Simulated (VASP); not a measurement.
# Na2Nb2O (P4/mmm) in VASP: notebook

Na2Nb2O is run at these levels: PBE; tasks: single point.

All numbers are computed with VASP 6.6.1; they aren't measurements. Logs are shortened: lines on timing, memory, paths and dates and some standing lists are left out, and cuts for length are marked.

## 1. The cell of the first run

The structure is tetragonal, space group P4/mmm (No. 123). Conventional cell: a = 3.007 Å, b = 3.007 Å, c = 10.617 Å, α = 90.00°, β = 90.00°, γ = 90.00°. Na (site symmetry 4/mmm) has 4 O at 2.13 Å within 2.8 Å. Na (site symmetry 4/mmm) has 4 Na at 3.01 Å and 2 Nb at 3.26 Å within 4.0 Å. Within 2.7 Å of Nb (site symmetry 4mm) lie 1 O at 2.05 Å. Within 2.7 Å of O (site symmetry 4/mmm) lie 2 Nb at 2.05 Å and 4 Na at 2.13 Å.

## 2. Single point, PBE

Contents of INCAR:

```
SYSTEM = Na2Nb2O
PREC = Accurate ; ENCUT = 520
EDIFF = 1E-6 ; ISMEAR = 0
SIGMA = 0.1 ; LREAL = .False.
LASPH = .True. ; NELM = 60
ALGO = Normal ; ISIF = 2
LWAVE = .False. ; LCHARG = .False.
GGA = PE ; NBANDS = 31
```

Contents of KPOINTS:

```
Automatic mesh
0
Gamma
  6 6 2
  0 0 0
```

Contents of POSCAR:

```
Na2Nb2O
1.0
    3.0074696170      0.0000000000      0.0000000000
    0.0000000000      3.0074696170      0.0000000000
    0.0000000000      0.0000000000     10.6165875497
Na Nb O
2 2 1
Direct
    0.0000000000      0.0000000000      0.0000000000
    0.5000000000      0.5000000000      0.5000000000
    0.5000000000      0.5000000000      0.8069805073
    0.5000000000      0.5000000000      0.1930194927
    0.5000000000      0.5000000000      0.0000000000
```

Potentials or basis: VASP PAW PBE potentials, release 64 (Na_pv, Nb_sv, O).

Started as:

```sh
> cat potpaw_PBE.64/Na_pv/POTCAR potpaw_PBE.64/Nb_sv/POTCAR potpaw_PBE.64/O/POTCAR > POTCAR
> mpirun -np 1 vasp_std > vasp.out
```

OUTCAR:

```text
SYSTEM = Na2Nb2O
   PREC = Accurate
   ENCUT = 520
   EDIFF = 1E-6
   ISMEAR = 0
   LREAL = .False.
   LASPH = .True.
   NELM = 60
   ISIF = 2
   GGA = PE

 ion  position               nearest neighbor table
   1  0.000  0.000  0.000-   5 2.13   5 2.13   5 2.13   5 2.13
   2  0.500  0.500  0.500-
   3  0.500  0.500  0.807-   5 2.05
   4  0.500  0.500  0.193-   5 2.05
   5  0.500  0.500  0.000-   3 2.05   4 2.05   1 2.13   1 2.13   1 2.13   1 2.13

  LATTYP: Found a simple tetragonal cell.
 ALAT       =     3.0074696170
 C/A-ratio  =     3.5300730853

  Lattice vectors:

 A1 = (   3.0074696170,   0.0000000000,   0.0000000000)
 A2 = (   0.0000000000,   3.0074696170,   0.0000000000)
 A3 = (   0.0000000000,   0.0000000000,  10.6165875497)

Analysis of symmetry for initial positions (statically):
=====================================================================
 Subroutine PRICEL returns:
 Original cell was already a primitive cell.

 Routine SETGRP: Setting up the symmetry group for a
 simple tetragonal supercell.

 Subroutine GETGRP returns: Found 16 space group operations
 (whereof 16 operations were pure point group operations)
 out of a pool of 16 trial point group operations.

The static configuration has the point symmetry D_4h.

Analysis of symmetry for dynamics (positions and initial velocities):
=====================================================================
 Subroutine PRICEL returns:
 Original cell was already a primitive cell.

 Routine SETGRP: Setting up the symmetry group for a
 simple tetragonal supercell.

 Subroutine GETGRP returns: Found 16 space group operations
 (whereof 16 operations were pure point group operations)
 out of a pool of 16 trial point group operations.

The dynamic configuration has the point symmetry D_4h.

 Subroutine INISYM returns: Found 16 space group operations
 (whereof 16 operations are pure point group operations),
 and found     1 'primitive' translations

----------------------------------------------------------------------------------------

                                     Primitive cell

  volume of cell :      96.0257

  direct lattice vectors                    reciprocal lattice vectors
     3.007469617  0.000000000  0.000000000     0.332505437  0.000000000  0.000000000
     0.000000000  3.007469617  0.000000000     0.000000000  0.332505437  0.000000000
     0.000000000  0.000000000 10.616587550     0.000000000  0.000000000  0.094192225

  length of vectors
     3.007469617  3.007469617 10.616587550     0.332505437  0.332505437  0.094192225

  position of ions in fractional coordinates (direct lattice)
     0.000000000  0.000000000  0.000000000
     0.500000000  0.500000000  0.500000000
     0.500000000  0.500000000  0.806980507
     0.500000000  0.500000000  0.193019493
     0.500000000  0.500000000  0.000000000

  ion indices of the primitive-cell ions
   primitive index   ion index
                 1           1
                 2           2
                 3           3
                 4           4
                 5           5

----------------------------------------------------------------------------------------

 KPOINTS: Automatic mesh

Automatic generation of k-mesh.
 Grid dimensions read from file:
 generate k-points for:    6    6    2

 Generating k-lattice:

  Cartesian coordinates                     Fractional coordinates (reciprocal lattice)
     0.055417573  0.000000000  0.000000000     0.166666667  0.000000000  0.000000000
     0.000000000  0.055417573  0.000000000     0.000000000  0.166666667  0.000000000
     0.000000000  0.000000000  0.047096112     0.000000000  0.000000000  0.500000000

  Length of vectors
     0.055417573  0.055417573  0.047096112

  Shift w.r.t. Gamma in fractional coordinates (k-lattice)
     0.000000000  0.000000000  0.000000000

 Subroutine IBZKPT returns following result:
 ===========================================

 Found     20 irreducible k-points:

 Following reciprocal coordinates:
            Coordinates               Weight
  0.000000  0.000000  0.000000      1.000000
  0.166667  0.000000  0.000000      4.000000
  0.333333  0.000000  0.000000      4.000000
  0.500000  0.000000  0.000000      2.000000
  0.166667  0.166667  0.000000      4.000000
  0.333333  0.166667  0.000000      8.000000
[... 12 lines left out ...]
  0.500000  0.333333  0.500000      4.000000
  0.500000  0.500000  0.500000      1.000000
   k-points           NKPTS =     20   k-points in BZ     NKDIM =     20   number of bands    NBANDS=     31
   number of dos      NEDOS =    301   number of ions     NIONS =      5
   total plane-waves  NPLWV =  46080
   dimension x,y,z NGX =    24 NGY =   24 NGZ =   80
   dimension x,y,z NGXF=    48 NGYF=   48 NGZF=  160
   ions per type =               2   2   1
   NGX,Y,Z   is equivalent  to a cutoff of  13.27, 13.27, 12.53 a.u.
   NGXF,Y,Z  is equivalent  to a cutoff of  26.53, 26.53, 25.05 a.u.
 SYSTEM =  Na2Nb2O
   PREC   = accura    normal or accurate (medium, high low for compatibility)
   ISTART =      0    job   : 0-new  1-cont  2-samecut
   ICHARG =      2    charge: 1-file 2-atom 10-const
   ISPIN  =      1    spin polarized calculation?
   LNONCOLLINEAR =      F non collinear calculations
   LSORBIT =      F    spin-orbit coupling
   LASPH  =      T    aspherical Exc in radial PAW
   ENCUT  =  520.0 eV  38.22 Ry    6.18 a.u.   5.59  5.59 19.74*2*pi/ulx,y,z
   NELM   =     60;   NELMIN=  2; NELMDL= -5     # of ELM steps
   EDIFF  = 0.1E-05   stopping-criterion for ELM
   LREAL  =      F    real-space projection
   EDIFFG = 0.1E-04   stopping-criterion for IOM
   NSW    =      0    number of steps for IOM
   IBRION =     -1    ionic relax: 0-MD 1-quasi-New 2-CG
   NFREE  =      0    steps in history (QN), initial steepest desc. (CG)
   ISIF   =      2    stress and relaxation
   ISYM   =      2    0-nonsym 1-usesym 2-fastsym
   POTIM  = 0.5000    time-step for ionic-motion
   TEBEG  =    0.0;   TEEND  =   0.0 temperature during run
   PSTRESS=    0.0 pullay stress
   NELECT =      46.0000    total number of electrons
   NUPDOWN=      -1.0000    fix difference up-down
   EMIN   =  10.00;   EMAX   =-10.00  energy-range for DOS
   EFERMI =   0.00;   METHOD = LEGACY
   ISMEAR =     0;   SIGMA  =   0.10  broadening in eV -4-tet -1-fermi 0-gaus
   EFERMI_NEDOS =   21; number of points for ismear=-14 and -15
   IALGO  =     38    algorithm
   IMIX   =      4    mixing-type and parameters
     AMIX     =   0.40;   BMIX     =  1.00
     AMIX_MAG =   1.60;   BMIX_MAG =  1.00
  volume/ion in A,a.u.               =      19.21       129.60
  Fermi-wavevector in a.u.,A,eV,Ry     =   1.280948  2.420641 22.324830  1.640829
  Thomas-Fermi vector in A             =   2.413347
   LORBIT       =      0    0 simple, 1 ext, 2 COOP (PROOUT), +10 PAW based schemes
   GGA     = PE    functional components
   LHFCALC =     F    Hartree Fock is set to
   AEXX    =    0.0000 exact exchange contribution
   IVDW    =     0    specifies the selected vdW correction
   LEPSILON=     F    determine dielectric tensor
   LRPA    =     F    only Hartree local field effects (RPA)
 non-spin polarized calculation
 Gauss-broadening in eV      SIGMA  =   0.10
  energy-cutoff  :      520.00
  volume of cell :       96.03
 maximum number of plane-waves:      2615
 NGX is ok and might be reduce to    24
   NGX = 11   NGY = 11   NGZ = 39

 number of electron      45.9999979 magnetization

 Free energy of the ion-electron system (eV)
  ---------------------------------------------------
  ext. energy  EPLUGINS =         0.00000000
  ---------------------------------------------------
  free energy    TOTEN  =       -27.91105946 eV

  energy without entropy =      -27.89606925  energy(sigma->0) =      -27.90356436

 E-fermi :   5.2366     XC(G=0):  -9.7743

 val. band max:        5.2002988878   @ k =   0.5000   0.1667   0.0000
 cond. band min:       5.2732443291   @ k =   0.5000   0.1667   0.5000
 fundamental gap:      0.0729454413
 Fermi energy:         5.2366003625

 k-point     1 :       0.0000    0.0000    0.0000
  band No.  band energies     occupation
      1     -49.9932      2.00000
      2     -49.9922      2.00000
      3     -26.4196      2.00000
      4     -26.3383      2.00000
      5     -25.6127      2.00000
      6     -25.6127      2.00000
[... 23 lines left out ...]
     30       8.5484      0.00000
     31       8.5645      0.00000

 k-point     2 :       0.1667    0.0000    0.0000
  band No.  band energies     occupation
      1     -49.9792      2.00000
      2     -49.9781      2.00000
      3     -26.4047      2.00000
      4     -26.3219      2.00000
      5     -25.7593      2.00000
      6     -25.7575      2.00000
[... 23 lines left out ...]
     30       7.9506      0.00000
     31       7.9512      0.00000

 k-point     3 :       0.3333    0.0000    0.0000
  band No.  band energies     occupation
      1     -49.9509      2.00000
      2     -49.9498      2.00000
      3     -26.3748      2.00000
      4     -26.2889      2.00000
      5     -26.0439      2.00000
      6     -26.0434      2.00000
[... 23 lines left out ...]
     30       8.0270      0.00000
     31       8.1557      0.00000

 k-point     4 :       0.5000    0.0000    0.0000
  band No.  band energies     occupation
      1     -49.9367      2.00000
      2     -49.9356      2.00000
      3     -26.3597      2.00000
      4     -26.2722      2.00000
      5     -26.1823      2.00000
      6     -26.1822      2.00000
[... 499 lines left out ...]
     30       7.8071      0.00000
     31       9.8561      0.00000

 k-point    19 :       0.5000    0.3333    0.5000
  band No.  band energies     occupation
      1     -49.8954      2.00000
      2     -49.8943      2.00000
      3     -26.3075      2.00000
      4     -26.2276      2.00000
      5     -26.1294      2.00000
      6     -26.1262      2.00000
[... 23 lines left out ...]
     30      10.2317      0.00000
     31      10.6519      0.00000

 k-point    20 :       0.5000    0.5000    0.5000
  band No.  band energies     occupation
      1     -49.8815      2.00000
      2     -49.8804      2.00000
      3     -26.2899      2.00000
      4     -26.2127      2.00000
      5     -26.1117      2.00000
      6     -26.1117      2.00000
[... 23 lines left out ...]
     30       9.9716      0.00000
     31      10.2032      0.00000

------------------------ aborting loop because EDIFF is reached ----------------------------------------

  FORCE on cell =-STRESS in cart. coord.  units (eV):
  Direction    XX          YY          ZZ          XY          YZ          ZX
  --------------------------------------------------------------------------------------
  -------------------------------------------------------------------------------------
  Total        0.0991629      0.0991629     -0.0037387      0.0000000     -0.0000000     -0.0000000
  in kB        1.6545211      1.6545211     -0.0623801      0.0000000     -0.0000000     -0.0000000
  external PRESSURE =       1.0822207 kB  Pullay stress =       0.0000000 kB

 VOLUME and BASIS-vectors are now :
 -----------------------------------------------------------------------------
  energy-cutoff  :      520.00
  volume of cell :       96.03
      direct lattice vectors                 reciprocal lattice vectors
     3.007469617  0.000000000  0.000000000     0.332505437  0.000000000  0.000000000
     0.000000000  3.007469617  0.000000000     0.000000000  0.332505437  0.000000000
     0.000000000  0.000000000 10.616587550     0.000000000  0.000000000  0.094192225

 POSITION                                       TOTAL-FORCE (eV/Angst)
 -----------------------------------------------------------------------------------
      0.00000      0.00000      0.00000         0.000000     -0.000000      0.000000
      1.50373      1.50373      5.30829         0.000000     -0.000000      0.000000
      1.50373      1.50373      8.56738         0.000000      0.000000      0.011609
      1.50373      1.50373      2.04921         0.000000      0.000000     -0.011609
      1.50373      1.50373      0.00000         0.000000     -0.000000      0.000000
 -----------------------------------------------------------------------------------
    total drift:                                0.000000     -0.000000     -0.000000

  FREE ENERGIE OF THE ION-ELECTRON SYSTEM (eV)
  ---------------------------------------------------
  free  energy   TOTEN  =       -27.9110594605 eV

  energy  without entropy=      -27.8960692507  energy(sigma->0) =      -27.90356436
```

Wall time 27 s (1 thread of Intel Xeon Platinum 8559C (Emerald Rapids), shared host); peak memory 0.22 GiB.

Results:

| Quantity | Value |
| --- | --- |
| Free energy | -27.9111 eV |
| Pressure | 0.1 GPa |
| Largest force | 0.012 eV/Å |
| Band gap on the k mesh | zero (band 23 reaches 6.00 eV, above the bottom of band 24 at 4.33 eV) |

Forces in eV/Å, atoms in the order of the input:
```
Na   0.000  0.000  0.000
Na   0.000  0.000  0.000
Nb   0.000  0.000  0.012
Nb   0.000  0.000 -0.012
O    0.000  0.000  0.000
```

Stress tensor (GPa, compression positive):
```
 0.17  0.00  0.00
 0.00  0.17  0.00
 0.00  0.00 -0.01
```

Levels at points of the mesh, in eV from the Fermi level:
```tsv
k point	band 20	band 21	band 22	band 23	band 24	band 25	band 26	band 27
(0.00, 0.00, 0.00)	-3.74	-2.50	-1.91	-1.83	-0.48	1.77	1.77	2.41
(0.50, 0.00, 0.00)	-1.74	-1.47	-0.79	0.50	1.19	1.31	1.32	1.61
(0.50, 0.50, 0.00)	-2.41	-0.72	-0.72	0.48	0.48	2.14	3.74	4.73
(0.00, 0.00, 0.50)	-3.94	-2.28	-1.91	-1.83	-0.91	1.77	1.77	2.59
(0.50, 0.00, 0.50)	-1.75	-1.57	-0.53	0.77	1.07	1.20	1.31	1.32
(0.50, 0.50, 0.50)	-2.41	-0.74	-0.74	0.52	0.52	2.27	3.52	4.49
```

## 3. Single point, PBE

This run uses another cell than the first one, of 20.30 Å³/atom, 1.057 times its volume.

INCAR: that of step 2 with these lines changed.

```diff
@@ -2,3 +2,3 @@
 PREC = Accurate ; ENCUT = 520
-EDIFF = 1E-6 ; ISMEAR = 0
+EDIFF = 1E-7 ; ISMEAR = 0
 SIGMA = 0.1 ; LREAL = .False.
```

KPOINTS is that of step 2.

Contents of POSCAR:

```
Na2Nb2O
1.0
    3.6115623700      0.0000000000      0.0000000000
    0.0000000000      3.6115623700      0.0000000000
    0.0000000000      0.0000000000      7.7805298800
Na Nb O
2 2 1
Direct
    0.0000000000      0.0000000000      0.0000000000
    0.5000000000      0.5000000000      0.5000000000
    0.5000000000      0.5000000000      0.7504260600
    0.5000000000      0.5000000000      0.2495739400
    0.5000000000      0.5000000000      0.0000000000
```

Potentials or basis: VASP PAW PBE potentials, release 64 (Na_pv, Nb_sv, O).

Started as:

```sh
> cat potpaw_PBE.64/Na_pv/POTCAR potpaw_PBE.64/Nb_sv/POTCAR potpaw_PBE.64/O/POTCAR > POTCAR
> mpirun -np 1 vasp_std > vasp.out
```

Run time: 33 s. Hardware: 1 thread of Intel Xeon Platinum 8559C (Emerald Rapids), shared host; peak memory 0.23 GiB.

The run converged. Its results:

```yaml
Free_energy: -19.5346 eV
Pressure: 9.2 GPa
Largest_force: 9.260 eV/Å
Band_gap_on_the_k_mesh: zero (band 23 reaches 5.39 eV, above the bottom of band 24 at 4.61 eV)
```

Forces on the atoms (eV/Å):
```
Na   0.000  0.000  0.000
Na   0.000  0.000  0.000
Nb   0.000  0.000  9.260
Nb   0.000  0.000 -9.260
O    0.000  0.000  0.000
```

Stress tensor (GPa, compression positive):
```
-13.99   0.00   0.00
  0.00 -13.99   0.00
  0.00   0.00  55.71
```

Levels at points of the mesh, in eV from the Fermi level:
```tsv
k point	band 19	band 20	band 21	band 22	band 23	band 24	band 25	band 26	band 27	band 28
(0.00, 0.00, 0.00)	-3.87	-2.60	-1.20	-0.88	-0.59	0.25	0.25	1.41	1.41	1.48
(0.50, 0.00, 0.00)	-1.81	-1.19	-1.17	-0.80	0.36	0.53	0.67	1.10	1.26	1.48
(0.50, 0.50, 0.00)	-1.57	-1.04	-0.62	-0.62	-0.09	-0.09	1.85	2.18	2.24	3.32
(0.00, 0.00, 0.50)	-3.58	-3.15	-1.05	-1.04	0.31	0.31	0.38	1.39	1.39	1.52
(0.50, 0.00, 0.50)	-1.65	-1.54	-1.42	0.21	0.47	0.47	0.58	0.62	1.48	1.51
(0.50, 0.50, 0.50)	-1.33	-1.32	-0.95	-0.95	0.62	0.62	2.21	2.21	2.50	2.50
```

Caveat: the k points lie up to 0.40 Å⁻¹ apart; forces of over 1 eV/Å act on the atoms, so gaps and moduli don't describe the material at rest.

## 4. Single point, PBE

Contents of INCAR:

```
SYSTEM = Na2Nb2O
PREC = Accurate ; ENCUT = 600
EDIFF = 1E-6 ; ISMEAR = 0
SIGMA = 0.1 ; LREAL = .False.
LASPH = .True. ; NELM = 120
ALGO = Normal ; ISIF = 2
LWAVE = .False. ; LCHARG = .False.
GGA = PE ; NBANDS = 33
GGA_COMPAT = .False.
```

KPOINTS is that of step 3.

Contents of POSCAR:

```
Na2Nb2O
1.0
    3.0074696170      0.0000000000      0.0000000000
    0.0000000000      3.0074696170      0.0000000000
    0.0000000000      0.0000000000     10.6165875497
Na Nb O
2 2 1
Direct
    0.0000000000      0.0000000000      0.0000000000
    0.5000000000      0.5000000000      0.5000000000
    0.5000000000      0.5000000000      0.8069805073
    0.5000000000      0.5000000000      0.1930194927
    0.5000000000      0.5000000000      0.0000000000
```

Potentials or basis: VASP PAW PBE potentials, release 64 (Na_sv, Nb_sv, O).

Started as:

```sh
> cat potpaw_PBE.64/Na_sv/POTCAR potpaw_PBE.64/Nb_sv/POTCAR potpaw_PBE.64/O/POTCAR > POTCAR
> mpirun -np 1 vasp_std > vasp.out
```

It took 47 s on 1 thread of Intel Xeon Platinum 8375C at 2.90GHz (Ice Lake), shared host; peak memory 0.25 GiB.

The run converged, but its numbers aren't listed here, since they failed a check.

Caveat: the cutoff lies under the usual one of these potentials, which adds a basis-set error.

The «fundamental gap» in VASP's log is the distance between the sampled levels on either side of the Fermi energy, which even a metal has on a finite mesh.

Checking the settings:

There is a fault in the input of one of the VASP runs behind these results (Na2Nb2O, PBE, 6×6×2 mesh, Na_sv Nb_sv). ENCUT = 600 eV lies below the default cutoff (ENMAX) of the Na_sv potential. An incomplete basis shows most in the stress, where it acts as a false pressure (Pulay stress), and so also in a relaxed cell. The usual choice for stresses is about 1.3 times the largest ENMAX.

So the calculation was run again with this line in the INCAR, all else as before:

```
ENCUT = 840
```

|  | first run | second run |
| --- | --- | --- |
| pressure (GPa) | -6.42 | -0.02 |

With the change the pressure rises by 6.40 GPa. As far as this setting goes, the second run's values are the better ones. The other settings and the input cell are as before, and weren't tested.

Both runs used VASP 6.6.1, the later one in a build with local bug fixes that don't change this comparison. The second took 86 s on one core of an Intel Xeon Platinum 8375C, on a shared host.
